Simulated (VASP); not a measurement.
The system is MgO.

```
Mg O
1.0
     2.89395    0.00000    0.00000
    -1.44698    2.50623    0.00000
     0.00000    0.00000    2.67968
Mg O
1 1
Direct
  0.00000 0.00000 0.00000
  0.33333 0.66667 0.50000
```

This cell differs from its parent crystal: strain -0.015 along x and y, +0.000 along z.

Base run:

```yaml
Program: VASP 6.6.1
Functional: LDA
Potentials_or_basis: VASP PAW LDA potentials, release 64 (Mg_sv, O)
Cutoff: 600 eV
k_mesh: 9 × 9 × 8
Occupations: gaussian, width 0.05 eV
Spin: no spin polarisation
```

Its results: band gap on the k mesh 3.21 eV, indirect (least direct gap 3.71 eV); pressure -5.7 GPa.

Problem. The run is repeated on the same cell with these changes: potentials or basis from VASP PAW LDA potentials, release 64 (Mg_sv, O) to VASP PAW LDA potentials, release 64 (Mg, O); cutoff from 600 eV to 520 eV; further incar settings from ALGO = Normal; EDIFF = 1e-06; NBANDS = 15 to ALGO = Normal; EDIFF = 1e-07; NBANDS = 11; valence electrons from 16 to 8. What comes out?

Solution. Band gap on the k mesh 3.18 eV, indirect (least direct gap 3.68 eV); pressure -7.5 GPa.

Caveats: the cutoff is under 1.25 times the usual one of these potentials, so pressure, stress and relaxed cells hold a basis-set (Pulay) error (some runs).

A k mesh can miss the band edges.

Refining the calculation:

A setting needs another look in one of the VASP runs behind these results (MgO, LDA, 9×9×8 mesh, Mg_sv). ENCUT = 600 eV leaves little margin over the default cutoff (ENMAX) of the Mg_sv potential. An incomplete basis shows most in the stress, where it acts as a false pressure (Pulay stress), and so also in a relaxed cell. The usual choice for stresses is about 1.3 times the largest ENMAX.

So the calculation was run again with this line in the INCAR, and nothing else changed:

```
ENCUT = 650
```

|  | first run | second run |
| --- | --- | --- |
| pressure (GPa) | -5.70 | -6.04 |
| gap on the k mesh (eV) | 3.21 | 3.21 |

With the change the pressure falls by 0.34 GPa. As far as this setting goes, the second run's values are the better ones. The other settings and the input cell are as before, and weren't tested.

Both runs used VASP 6.6.1, the later one in a build with local bug fixes that don't change this comparison. The second took 5.6 s on one core of an Intel Xeon 6975P-C, on a shared host.

Launch command of the runs: `mpirun -np 1 vasp_std > vasp.out`
